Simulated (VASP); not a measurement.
A run of VASP 6.6.1 is set up as follows.

Contents of INCAR:

```
SYSTEM = Co3Ni5BRu15
PREC = Accurate
ENCUT = 520
EDIFF = 1E-6
ISMEAR = -1
SIGMA = 0.2887
LREAL = Auto
LASPH = .True.
NELM = 100
ALGO = Normal
ISIF = 2
LWAVE = .False.
LCHARG = .True.
GGA = PE
LELF = .True.
LVHAR = .True.
NBANDS = 163
ISYM = 0
```

Contents of KPOINTS:

```
Automatic mesh
0
Gamma
  1 1 1
  0.25 0.25 0.25
```

The input POSCAR:

```
Co3Ni5BRu15
1.0
    6.6433420000      0.4249620000      0.2441070000
    0.4249620000      7.1034400000     -0.0231330000
    0.2441070000     -0.0231330000      6.5337520000
Ru Ni Co B
15 5 3 1
Direct
    0.4185341832      0.3290715597      0.0728916997
    0.6354928749      0.3405377180      0.3349142116
    0.8573097406      0.6578263947      0.2485794057
    0.7053219955      0.2471111455      0.8119673636
    0.6520092326      0.0387367641      0.1731045316
    0.2797864675      0.1053897378      0.3668480447
    0.8115684635      0.9066496875      0.8154763120
    0.1547162682      0.1483968597      0.7883423706
    0.8757351796      0.1441896712      0.4668590807
    0.9407402415      0.3040769874      0.1450088609
    0.9425846841      0.5522053901      0.8448765193
    0.5951930289      0.6109460380      0.9552995323
    0.6644882635      0.5477481810      0.5916915460
    0.5087633048      0.0456870082      0.6416371778
    0.3367095861      0.3997446035      0.6420086231
    0.2800364932      0.8002542471      0.7482340030
   -0.0327037233      0.4254621152      0.4983256822
    1.0019949644      0.9580510618      0.1658677297
    0.2471589796      0.6738893946      0.0408099123
    0.0717935853      0.8329824675      0.4805915601
    0.3777080917      0.9792992043     -0.0033836700
    0.2363457256      0.4860712341      0.3162494750
    0.4182227743      0.7680311256      0.2830071844
    0.7847265055      0.8662583491      0.4737453949
```

Potentials or basis: VASP PAW PBE potentials, release 64 (Ru_pv, Ni, Co, B).

Run with:

```bash
$ cat potpaw_PBE.64/Ru_pv/POTCAR potpaw_PBE.64/Ni/POTCAR potpaw_PBE.64/Co/POTCAR potpaw_PBE.64/B/POTCAR > POTCAR
$ mpirun -np 1 vasp_std > vasp.out
```

**Question.** Estimate the pressure.

**Answer.** 23.2 GPa.

**Question.** Predict the largest force.

**Answer.** 7.665 eV/Å.

Stress tensor (GPa, compression positive):
```
23.89 -3.09  0.00
-3.09 20.43  3.07
 0.00  3.07 25.41
```

Caveat: the k points lie up to 0.96 Å⁻¹ apart; the atoms stand as in a frame of molecular dynamics. Spin polarisation is off, so any magnetic state and its effect on volume and gap are missing.

Cost: the PBE single point behind this (24 atoms in its input) needed 3.8 min of wall time on one MPI rank of Intel Xeon Platinum 8488C (Sapphire Rapids). The host was shared with other jobs.

Refining the calculation:

There is a warning in the output of the VASP run above:

```
Your highest band is occupied at some k-points! Unless you are
performing a calculation for an insulator or semiconductor, without
unoccupied bands, you have included TOO FEW BANDS!! Please increase
the parameter NBANDS in file INCAR to ensure that the highest band
is unoccupied at all k-points. It is always recommended to include
a few unoccupied bands to accelerate the convergence of
molecular-dynamics runs (even for insulators or semiconductors),
since the presence of unoccupied bands improves wavefunction
prediction and helps to suppress 'band-crossings'.
```

With 163 bands the highest one wasn't always empty. A run without an empty band can't tell whether further states should be occupied, and if they should, its results are off.

The run was repeated with this line in the INCAR, and nothing else changed:

```
NBANDS = 229
```

The warning no longer appears.

|  | first run | second run |
| --- | --- | --- |
| pressure (GPa) | 23.24 | 23.37 |
| largest force on an atom (eV/Å) | 7.665 | 7.662 |

Here the values hardly move, which could only be known by checking.

Both runs used VASP 6.6.1, the later one in a build with local bug fixes. The second took 233 s on one core of an Intel Xeon 6975P-C, on a shared host.
